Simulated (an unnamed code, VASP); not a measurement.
# ZnPS3 in two plane-wave programs, part 2 of 2

One calculation is typed for both programs; each brings its own data sets. How far apart do they land? The cell is taken from a series of runs on this material, whose earlier steps may have relaxed, scaled, displaced or heated it; both programs get it as it stands.

VASP 6.6.1 and the unnamed code.

So far: Set-up; the unnamed code: G0W0 gap, r2SCAN.

## 3. VASP: G0W0 gap, r2SCAN

Level of this step: G0W0 on r2SCAN; plane waves and PAW (Zn_sv_GW, P_GW, S_GW) (VASP).

The same cell, functional and mesh now go to VASP, with its own data sets.

Lines of VASP's logs that name or quote its potential files are left out.

The run reads the wave functions of an earlier VASP run, which isn't shown here.

Input file INCAR:

```
SYSTEM = ZnPS3
PREC = Accurate
ENCUT = 430
ISMEAR = 0
SIGMA = 0.01
LREAL = .FALSE.
METAGGA = R2SCAN
LASPH = .TRUE.
NBANDS = 408
ALGO = EVGW0
NELMGW = 1
ENCUTGW = 90
NOMEGA = 64
PRECFOCK = Fast
NBANDSGW = 56
LWAVE = .FALSE.
LCHARG = .FALSE.
```

Input file POSCAR:

```
ZnPS3
1.0
    2.9241439516     -5.0686337764      0.0002131003
    2.9241439516      5.0686337764      0.0002131003
   -1.9314010456      0.0000000000      6.3013826400
Zn P S
2 2 6
Direct
    0.6674819479      0.3325180521      0.0000000000
    0.3325180521      0.6674819479      0.0000000000
    0.9420357264      0.9420357264      0.8265338672
    0.0579642736      0.0579642736      0.1734661328
    0.5801548021      0.9164201668      0.7487598531
    0.0835798332      0.4198451979      0.2512401469
    0.7465943414      0.7465943414      0.2505942246
    0.2534056586      0.2534056586      0.7494057754
    0.4198451979      0.0835798332      0.2512401469
    0.9164201668      0.5801548021      0.7487598531
```

Input file KPOINTS:

```
Automatic mesh
0
Gamma
4 4 2
0 0 0
```

Potentials, in the order of the species: Zn_sv_GW, P_GW and S_GW (PBE family, release 64).

Started as:

```
$ mpirun -np 8 vasp_std
```

Numbers of over 12 decimals in the logs are rounded to 6 here.

Log:

```text
[banner, memory and clock lines left out]
running    8 mpi-ranks, on    1 nodes
 distrk:  each k-point on    8 cores,    1 groups
 distr:  one band on    1 cores,    8 groups

 POSCAR found type information on POSCAR ZnP S
 POSCAR found :  3 types and      10 ions
|                                                                             |
|           W    W    AA    RRRRR   N    N  II  N    N   GGGG   !!!           |
|           W    W   A  A   R    R  NN   N  II  NN   N  G    G  !!!           |
|           W    W  A    A  R    R  N N  N  II  N N  N  G       !!!           |
|           W WW W  AAAAAA  RRRRR   N  N N  II  N  N N  G  GGG   !            |
|           WW  WW  A    A  R   R   N   NN  II  N   NN  G    G                |
|           W    W  A    A  R    R  N    N  II  N    N   GGGG   !!!           |
|                                                                             |
|     For optimal performance we recommend to set                             |
|       NCORE = 2 up to number-of-cores-per-socket                            |
|     NCORE specifies how many cores store one orbital (NPAR=cpu/NCORE).      |
|     This setting can greatly improve the performance of VASP for DFT.       |
|     The default, NCORE=1 might be grossly inefficient on modern             |
|     multi-core architectures or massively parallel machines. Do your [...]  |
|     Unfortunately you need to use the default for GW and RPA                |
|     calculations (for HF NCORE is supported but not extensively tested      |
|     yet).                                                                   |
|                                                                             |

|                                                                             |
|               ----> ADVICE to this user running VASP <----                  |
|                                                                             |
|     You enforced a specific xc type in the INCAR file but a different       |
|     [... a line on the potential file left out ...]
|     I HOPE YOU KNOW WHAT YOU ARE DOING!                                     |
|                                                                             |

|                                                                             |
|           W    W    AA    RRRRR   N    N  II  N    N   GGGG   !!!           |
|           W    W   A  A   R    R  NN   N  II  NN   N  G    G  !!!           |
|           W    W  A    A  R    R  N N  N  II  N N  N  G       !!!           |
|           W WW W  AAAAAA  RRRRR   N  N N  II  N  N N  G  GGG   !            |
|           WW  WW  A    A  R   R   N   NN  II  N   NN  G    G                |
|           W    W  A    A  R    R  N    N  II  N    N   GGGG   !!!           |
|                                                                             |
|     The default for ENCUTGWSOFT is different in this version of VASP.       |
|     please manually set ENCUTGWSOFT =90 in the INCAR file.                  |
|                                                                             |

 LDA part: xc-table for (None), standard interpolation
 found WAVECAR, reading the header
 POSCAR, INCAR and KPOINTS ok, starting setup
 FFT: planning ... GRIDC
 FFT: planning ... GRID_SOFT
 FFT: planning ... GRID
 reading WAVECAR
 the WAVECAR file was read successfully
 initial charge from wavefunction

 The Fermi energy was updated, please check that it is located mid-gap
 values below the HOMO (VB) or above the LUMO (CB) will cause erroneous energies
 E-fermi :   5.6519

 calculate exact exchange contribution
 the WAVEDER file was read successfully
|                                                                             |
|           W    W    AA    RRRRR   N    N  II  N    N   GGGG   !!!           |
|           W    W   A  A   R    R  NN   N  II  NN   N  G    G  !!!           |
|           W    W  A    A  R    R  N N  N  II  N N  N  G       !!!           |
|           W WW W  AAAAAA  RRRRR   N  N N  II  N  N N  G  GGG   !            |
|           WW  WW  A    A  R   R   N   NN  II  N   NN  G    G                |
|           W    W  A    A  R    R  N    N  II  N    N   GGGG   !!!           |
|                                                                             |
|     Automatic setting of frequency mesh for GW failed. Frequency mesh       |
|     properly not suitable for determining QP energies. Consider             |
|     increasing number of kpoints.                                           |
|                                                                             |

energies w=
    0.000    0.000    1.364    0.000    2.725    0.000    4.080    0.000
    5.427    0.000    6.764    0.000    8.088    0.000    9.398    0.000
   10.693    0.000   11.972    0.000   13.234    0.000   14.479    0.000
   15.708    0.000   16.921    0.000   18.119    0.000   19.302    0.000
   20.473    0.000   21.633    0.000   22.783    0.000   23.925    0.000
   25.061    0.000   26.193    0.000   27.324    0.000   28.454    0.000
   29.588    0.000   30.727    0.000   31.874    0.000   33.032    0.000
   34.204    0.000   35.392    0.000   36.602    0.000   37.835    0.000
   39.096    0.000   40.391    0.000   41.722    0.000   43.096    0.000
   44.518    0.000   45.996    0.000   47.536    0.000   49.146    0.000
   50.837    0.000   52.618    0.000   54.503    0.000   56.505    0.000
   58.641    0.000   60.931    0.000   63.397    0.000   66.067    0.000
   68.972    0.000   72.153    0.000   75.657    0.000   79.544    0.000
   83.885    0.000   88.774    0.000   94.328    0.000  100.700    0.000
  108.090    0.000  116.770    0.000  127.113    0.000  139.650    0.000
  155.157    0.000  174.822    0.000  200.553    0.000  235.630    0.000
 responsefunction array rank=     376
 LDA part: xc-table for (None), standard interpolation

 allocating   8 responsefunctions rank=   376
 shmem allocating  64 responsefunctions rank=   376
 response function shared by NCSHMEM nodes    1
 Doing            8  frequencies on each core in blocks of           64
NQ=   1    0.0000    0.0000    0.0000,
|.........|.........|.........|.........|.........|.........|.........|.........
 performed       1644000 updates of chi_q(r,r)
[... 20 lines left out ...]
 total number of BLAS operations      12999.15 Gflops
NQ=   7    0.5000    0.5000    0.0000,
|.........|.........|.........|.........|.........|.........|.........|.........
 performed      14248000 updates of chi_q(r,r)
 total number of BLAS operations      14610.49 Gflops
NQ=   8    0.0000    0.0000    0.5000,
|.........|.........|.........|.........|.........|.........|.........|.........
 performed      15892000 updates of chi_q(r,r)
 total number of BLAS operations      16450.39 Gflops
NQ=   9    0.2500   -0.0000    0.5000,
|.........|.........|.........|.........|.........|.........|.........|.........
 performed      18358000 updates of chi_q(r,r)
 total number of BLAS operations      19137.39 Gflops
NQ=  10    0.5000   -0.0000    0.5000,
|.........|.........|.........|.........|.........|.........|.........|.........
 performed      20276000 updates of chi_q(r,r)
 total number of BLAS operations      21170.84 Gflops
NQ=  11    0.2500    0.2500    0.5000,
|.........|.........|.........|.........|.........|.........|.........|.........
 performed      22377000 updates of chi_q(r,r)
 total number of BLAS operations      23325.20 Gflops
NQ=  12    0.5000    0.2500    0.5000,
|.........|.........|.........|.........|.........|.........|.........|.........
 performed      24843000 updates of chi_q(r,r)
 total number of BLAS operations      25840.29 Gflops
NQ=  13   -0.2500    0.2500    0.5000,
|.........|.........|.........|.........|.........|.........|.........|.........
 performed      26852000 updates of chi_q(r,r)
 total number of BLAS operations      27994.08 Gflops
NQ=  14    0.5000    0.5000    0.5000,
|.........|.........|.........|.........|.........|.........|.........|.........
 performed      28496000 updates of chi_q(r,r)
 total number of BLAS operations      29756.10 Gflops
 resolving degeneracies of screened two electron integrals

 calculate QP shifts <psi_nk| G(iteration)W_0 |psi_nk>: iteration 1
 entering main loop
```

From OUTCAR (step 3):

```text
ion  position               nearest neighbor table
   1  0.667  0.333  0.000-   5 2.50   6 2.50   9 2.50  10 2.50   7 2.51   8 2.51
   2  0.333  0.667  0.000-   9 2.50  10 2.50   5 2.50   6 2.50   7 2.51   8 2.51
   3  0.942  0.942  0.827-   5 2.03  10 2.03   8 2.03   4 2.19
   4  0.058  0.058  0.173-   6 2.03   9 2.03   7 2.03   3 2.19
   5  0.580  0.916  0.749-   3 2.03   1 2.50   2 2.50
   6  0.084  0.420  0.251-   4 2.03   1 2.50   2 2.50
   7  0.747  0.747  0.251-   4 2.03   2 2.51   1 2.51
   8  0.253  0.253  0.749-   3 2.03   2 2.51   1 2.51
   9  0.420  0.084  0.251-   4 2.03   2 2.50   1 2.50
  10  0.916  0.580  0.749-   3 2.03   2 2.50   1 2.50

  LATTYP: Found a base centered monoclinic cell.
 ALAT       =     5.8482879187
 B/A-ratio  =     1.7333735434
 C/A-ratio  =     1.1269504758
 COS(beta)  =    -0.2929784061

 Subroutine GETGRP returns: Found  4 space group operations
 (whereof  4 operations were pure point group operations)

The static configuration has the point symmetry C_2h.

 Found     14 irreducible k-points:

   k-points           NKPTS =     14   k-points in BZ     NKDIM =     32   number of bands    NBANDS=    408

   dimension x,y,z NGX =    40 NGY =   40 NGZ =   48
   dimension x,y,z NGXF=    80 NGYF=   80 NGZF=   96

   ENCUT  =  430.0 eV  31.60 Ry    5.62 a.u.   9.89  9.89 11.14*2*pi/ulx,y,z

   NELECT =      86.0000    total number of electrons

  energy-cutoff  :      430.00
  volume of cell :      186.79
      direct lattice vectors                 reciprocal lattice vectors
     2.924143952 -5.068633776  0.000213100     0.170986395 -0.098645912  0.052408070
     2.924143952  5.068633776  0.000213100     0.170986395  0.098645912  0.052408070
    -1.931401046  0.000000000  6.301382640    -0.000011565  0.000000000  0.158691786

 k-points in reciprocal lattice and weights: Automatic mesh
   0.00000000  0.00000000  0.00000000       0.031
   0.25000000 -0.00000000  0.00000000       0.125
   0.50000000 -0.00000000  0.00000000       0.062
   0.25000000  0.25000000  0.00000000       0.062
   0.50000000  0.25000000  0.00000000       0.125
  -0.25000000  0.25000000  0.00000000       0.062
   0.50000000  0.50000000  0.00000000       0.031
   0.00000000  0.00000000  0.50000000       0.031
   0.25000000 -0.00000000  0.50000000       0.125
[...]
-0.25000000  0.25000000  0.50000000       0.062
   0.50000000  0.50000000  0.50000000       0.031

 E-fermi :   5.6519

 QP shifts <psi_nk| G(iteration)W_0 |psi_nk>: iteration 1
 for sc-GW calculations column KS-energies equals QP-energies in previous step
 and V_xc(KS)=  KS-energies - (<T + V_ion + V_H > + <T+V_H+V_ion>^1  + <V_x>^1)
 k-point   1 :       0.0000    0.0000    0.0000
  band No.  KS-energies  QP-energies   sigma(KS)   V_xc(KS)     V^pw_x(r,r')   Z            occupation Imag(sigma)
    ...
     40       3.3415       2.8848     -14.4491     -13.8716     -16.4485       0.7909       2.0000       0.3864
     41       3.4260       2.9587     -14.5754     -13.9840     -16.6199       0.7903       2.0000       0.3912
     42       3.8534       3.3583     -15.8257     -15.2008     -17.9569       0.7923       2.0000       0.3684
     43       3.8992       3.4090     -15.8739     -15.2551     -17.9922       0.7922       2.0000       0.3657
     44       7.0911       7.7778     -11.3564     -12.2052      -7.6630       0.8091       0.0000      -0.3697
     45       8.1220       8.9124     -10.8347     -11.8168      -7.0400       0.8048       0.0000      -0.4174
     46       8.1220       8.9124     -10.8347     -11.8168      -7.0400       0.8048       0.0000      -0.4174
     47       8.4073       9.1836     -10.6489     -11.6153      -6.7913       0.8032       0.0000      -0.4285
    ...

 k-point   2 :       0.2500   -0.0000    0.0000
  band No.  KS-energies  QP-energies   sigma(KS)   V_xc(KS)     V^pw_x(r,r')   Z            occupation Imag(sigma)
    ...
     40       3.2049       2.6442     -15.2399     -14.5298     -17.4933       0.7897       2.0000       0.4101
     41       3.3362       2.7758     -15.3837     -14.6733     -17.6594       0.7889       2.0000       0.4098
     42       3.4487       2.9256     -14.9118     -14.2498     -17.0669       0.7901       2.0000       0.4004
     43       3.6860       3.1726     -15.6406     -14.9921     -17.7690       0.7918       2.0000       0.3740
     44       7.7174       8.5563     -11.4917     -12.5389      -7.7603       0.8012       0.0000      -0.4056
     45       8.1354       8.8992     -10.8386     -11.7899      -7.0476       0.8030       0.0000      -0.4260
     46       8.3487       9.1974     -11.0915     -12.1510      -7.3117       0.8011       0.0000      -0.4275
     47       8.5050       9.3093     -11.4866     -12.4811      -7.7522       0.8088       0.0000      -0.3961
    ...

 k-point   3 :       0.5000   -0.0000    0.0000
  band No.  KS-energies  QP-energies   sigma(KS)   V_xc(KS)     V^pw_x(r,r')   Z            occupation Imag(sigma)
    ...
     40       3.1109       2.5628     -15.0182     -14.3238     -17.2369       0.7893       2.0000       0.4145
     41       3.1962       2.6431     -15.2204     -14.5188     -17.4887       0.7884       2.0000       0.4174
     42       3.6409       3.1196     -15.1466     -14.4890     -17.2028       0.7928       2.0000       0.3710
     43       4.0337       3.5213     -15.6041     -14.9554     -17.7919       0.7898       2.0000       0.3787
     44       7.5573       8.2880     -11.0478     -11.9487      -7.4557       0.8111       0.0000      -0.3702
     45       7.7183       8.5384     -10.9822     -12.0053      -7.3300       0.8016       0.0000      -0.4080
     46       8.0537       8.7521     -10.6833     -11.5479      -7.0498       0.8077       0.0000      -0.3948
     47       8.1162       8.9801     -11.5876     -12.6645      -7.8126       0.8022       0.0000      -0.4210
    ...

 k-point   4 :       0.2500    0.2500    0.0000
  band No.  KS-energies  QP-energies   sigma(KS)   V_xc(KS)     V^pw_x(r,r')   Z            occupation Imag(sigma)
    ...
     40       3.2028       2.6391     -14.9714     -14.2561     -17.2645       0.7881       2.0000       0.4230
     41       3.3687       2.8622     -14.7107     -14.0710     -16.6750       0.7919       2.0000       0.3748
     42       3.4647       2.9230     -15.5977     -14.9123     -17.8369       0.7904       2.0000       0.3952
     43       4.0302       3.5181     -15.4776     -14.8293     -17.6443       0.7899       2.0000       0.3783
     44       7.3149       8.0859     -10.7875     -11.7439      -7.2088       0.8062       0.0000      -0.3830
     45       7.4447       8.2044     -11.0356     -11.9808      -7.3868       0.8037       0.0000      -0.3973
     46       7.8179       8.6041     -11.2411     -12.2123      -7.5750       0.8095       0.0000      -0.3734
     47       8.1902       8.9459     -10.9370     -11.8740      -7.2544       0.8066       0.0000      -0.4010
    ...

[... 4 further parts left out ...]
```

## 4. Differences

Known differences besides the potentials themselves: VASP keeps PBE cores, the unnamed code makes them for the functional; fixed occupations in the unnamed code, narrow Gaussian smearing in VASP; the data sets hold 70 valence electrons in the unnamed code (on its default PAW (the set named soft_2) files) and 86 in VASP; the cutoff is 500 eV in the unnamed code and 430 eV in VASP; the unnamed code integrates over frequency by contour deformation, VASP on a grid of NOMEGA points; the unnamed code's G0W0 levels solve the quasiparticle equation, VASP's are linearised. Total energies have different zeros and are not compared.

Compared:

```
                   quantity  unnamed  VASP  difference
  G0W0 gap on the mesh (eV)    3.79  4.06       -0.27
Kohn-Sham gap under it (eV)    2.88  2.88        0.00
```

VASP's log warns that its frequency grid doesn't suit quasiparticle energies on this mesh.

## 5. Summary of results

* difference in G0W0 gap on the mesh (G0W0 gap, r2SCAN): -0.27 eV

In words: The difference in G0W0 gap on the mesh is -0.27 eV (G0W0 gap, r2SCAN). The data sets hold unlike numbers of valence electrons (70 in the unnamed code and 86 in VASP), so part of the differences comes from the potentials. Part of the difference in the G0W0 gap can come from VASP's linearised levels. Such differences can come from data sets, numerical settings and the points named under the comparisons, not from the functional's error against experiment.

## A fault in the set-up: too few frequencies

Before these numbers are used, one warning in the log of VASP's run of step 3 needs an answer:

```text
 -----------------------------------------------------------------------------
|                                                                             |
|           W    W    AA    RRRRR   N    N  II  N    N   GGGG   !!!           |
|           W    W   A  A   R    R  NN   N  II  NN   N  G    G  !!!           |
|           W    W  A    A  R    R  N N  N  II  N N  N  G       !!!           |
|           W WW W  AAAAAA  RRRRR   N  N N  II  N  N N  G  GGG   !            |
|           WW  WW  A    A  R   R   N   NN  II  N   NN  G    G                |
|           W    W  A    A  R    R  N    N  II  N    N   GGGG   !!!           |
|                                                                             |
|     Automatic setting of frequency mesh for GW failed. Frequency mesh       |
|     properly not suitable for determining QP energies. Consider             |
|     increasing number of kpoints.                                           |
|                                                                             |
 -----------------------------------------------------------------------------
```

The input set NOMEGA = 64 and nothing else about the grid, which reaches 236 eV with a spacing of 1.29 eV near 10 eV. Its first step, 1.36 eV, is too large beside a starting gap of 2.88 eV. The warning suggests more k points, but the grid itself can be refined on the same mesh. A coarse grid also brings a wide broadening, because the default CSHIFT goes as OMEGAMAX/NOMEGA, and that shifts the quasiparticle levels.

The cure is more frequencies, with the end of the grid's dense part (OMEGAMAX) set by hand. CSHIFT is fixed as well, or the broadening would change with every grid. After a fresh ground state and empty bands, the GW step runs with these changes:

```diff
-NOMEGA = 64
+NOMEGA = 384
+MAXMEM = 1400
+OMEGAMAX = 30
+CSHIFT = 0.2
```

MAXMEM only caps each rank's memory. Started by `mpirun -np 24 vasp_std`, it gives these band edges in OUTCAR:

```text
 k-point   7 :       0.5000    0.5000    0.0000
  band No.  KS-energies  QP-energies   sigma(KS)   V_xc(KS)     V^pw_x(r,r')   Z            occupation Imag(sigma)
    ...
     43       4.2128       3.8406     -15.6784     -15.1966     -17.9988       0.7726       2.0000       0.0320
    ...
 k-point   1 :       0.0000    0.0000    0.0000
  band No.  KS-energies  QP-energies   sigma(KS)   V_xc(KS)     V^pw_x(r,r')   Z            occupation Imag(sigma)
    ...
     44       7.0911       7.6040     -11.5605     -12.2052      -7.6630       0.7956       0.0000      -0.0365
```

The series that tests it:

| run | NOMEGA | OMEGAMAX (eV) | CSHIFT (eV) | spacing near 10 eV (eV) | grid warning | gap (eV) |
| --- | --- | --- | --- | --- | --- | --- |
| first run | 64 | default | default | 1.29 | yes | 4.059 |
| the same again | 64 | default | default | 1.29 | yes | 4.059 |
| test | 192 | 30 | 0.4 | 0.30 | no | 3.774 |
| test | 192 | 30 | 0.2 | 0.30 | no | 3.763 |
| rerun | 384 | 30 | 0.2 | 0.15 | no | 3.763 |

Doubling the grid from 192 to 384 points moves the gap by under 1 meV, and the warning is gone. Halving the broadening from 0.4 to 0.2 eV moves it by 11 meV. So the frequency integration is now good to about 0.02 eV. The first run was on 8 MPI ranks of Intel Xeon Platinum 8124M at 3.00GHz (Skylake/Cascade Lake), shared host. The new runs used another build of VASP 6.6.1, on 24 MPI ranks of AMD EPYC (Zen 4) in a virtual machine, shared host.

The quasiparticle gap on this mesh is 3.76 eV, not 4.06 eV: the first grid put it 0.30 eV (8 %) too high. The GW correction to the starting gap is +0.89 eV in place of +1.18 eV. The smallest direct gap goes from 4.20 to 3.91 eV. Any other number that rests on VASP's first quasiparticle levels is still that of the coarse grid. Convergence in the bands, the response cutoff and the k mesh is a separate matter, which this test doesn't settle.

Beside the unnamed code, whose run is unchanged:

| quantity (eV) | unnamed code | VASP, first | VASP, rerun | difference, first | difference, rerun |
| --- | --- | --- | --- | --- | --- |
| G0W0 gap | 3.79 | 4.06 | 3.76 | -0.27 | +0.02 |

The two programs' G0W0 gaps were 0.27 eV apart, and now are 0.02 eV apart. Most of the first difference came from VASP's frequency grid.

[Lines on the potential files, build, host, timing and source positions are cut from VASP's logs without a mark.]

[Logs are printed without paths, hosts, clocks, repeated set-up lines and the standing remarks that a program may print on its own settings, such as how far it seeks lower states.]

[Hosts, paths, dates, database ids (printed as entryN), source tags and the programs' standing remarks are cut or masked in the printed files.]
